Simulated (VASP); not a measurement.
A run of VASP 6.6.1 is set up as follows.

File INCAR:

```
  PREC = Accurate
  ENCUT = 520
  EDIFF = 1E-8
  ISMEAR = -1
  SIGMA = 0.15
  LREAL = F
  LASPH = T
  NELM = 60
  ALGO = Normal
  ISIF = 2
  LWAVE = F
  LCHARG = F
  GGA = PS
  IBRION = 8
  NSW = 1
```

Contents of KPOINTS:

```
Automatic mesh
0
Gamma
  16 16 16
```

The input POSCAR:

```
TiN
1.0
    0.0000000000      2.1026817789      2.1026817789
    2.1026817789      0.0000000000      2.1026817789
    2.1026817789      2.1026817789      0.0000000000
Ti N
1 1
Direct
    0.0000000000      0.0000000000      0.0000000000
    0.5000000000      0.5000000000      0.5000000000
```

Potentials or basis: VASP PAW PBE potentials, release 64 (Ti_sv, N).

Run with:

```sh
$ cat potpaw_PBE.64/Ti_sv/POTCAR potpaw_PBE.64/N/POTCAR > POTCAR
$ mpirun -np 1 vasp_std > vasp.out
```

**Question.** What does it give for the highest phonon frequency at Γ, LO-TO splitting left out?

**Answer.** 532 cm⁻¹.

Phonon frequencies in cm⁻¹ (negative: imaginary):
```tsv
q point	frequencies
(0.000, 0.000, 0.000)	0 0 0 532 532 532
```

Run time: the PBEsol phonon run behind this took 11 min (wall time) on one MPI rank of AMD EPYC 7R43 (Zen 3). The host was shared, so the time is rough.

A second look at the settings:

The output of the VASP run above holds a warning:

```
Your highest band is occupied at some k-points! Unless you are
performing a calculation for an insulator or semiconductor, without
unoccupied bands, you have included TOO FEW BANDS!! Please increase
the parameter NBANDS in file INCAR to ensure that the highest band
is unoccupied at all k-points. It is always recommended to include
a few unoccupied bands to accelerate the convergence of
molecular-dynamics runs (even for insulators or semiconductors),
since the presence of unoccupied bands improves wavefunction
prediction and helps to suppress 'band-crossings'.
```

With 12 bands the highest one wasn't always empty. A run without an empty band can't tell whether further states should be occupied, and if they should, its results are off.

The run was repeated with this line in the INCAR, and nothing else changed:

```
NBANDS = 18
```

The warning no longer appears.

|  | first run | second run |
| --- | --- | --- |
| highest mode of the calculated cell (cm⁻¹) | 532 | 532 |

Here the values hardly move, which could only be known by checking.

Both runs used VASP 6.6.1, the later one in a build with local bug fixes. The second took 220 s on one core of an Intel Xeon 6975P-C, on a shared host.
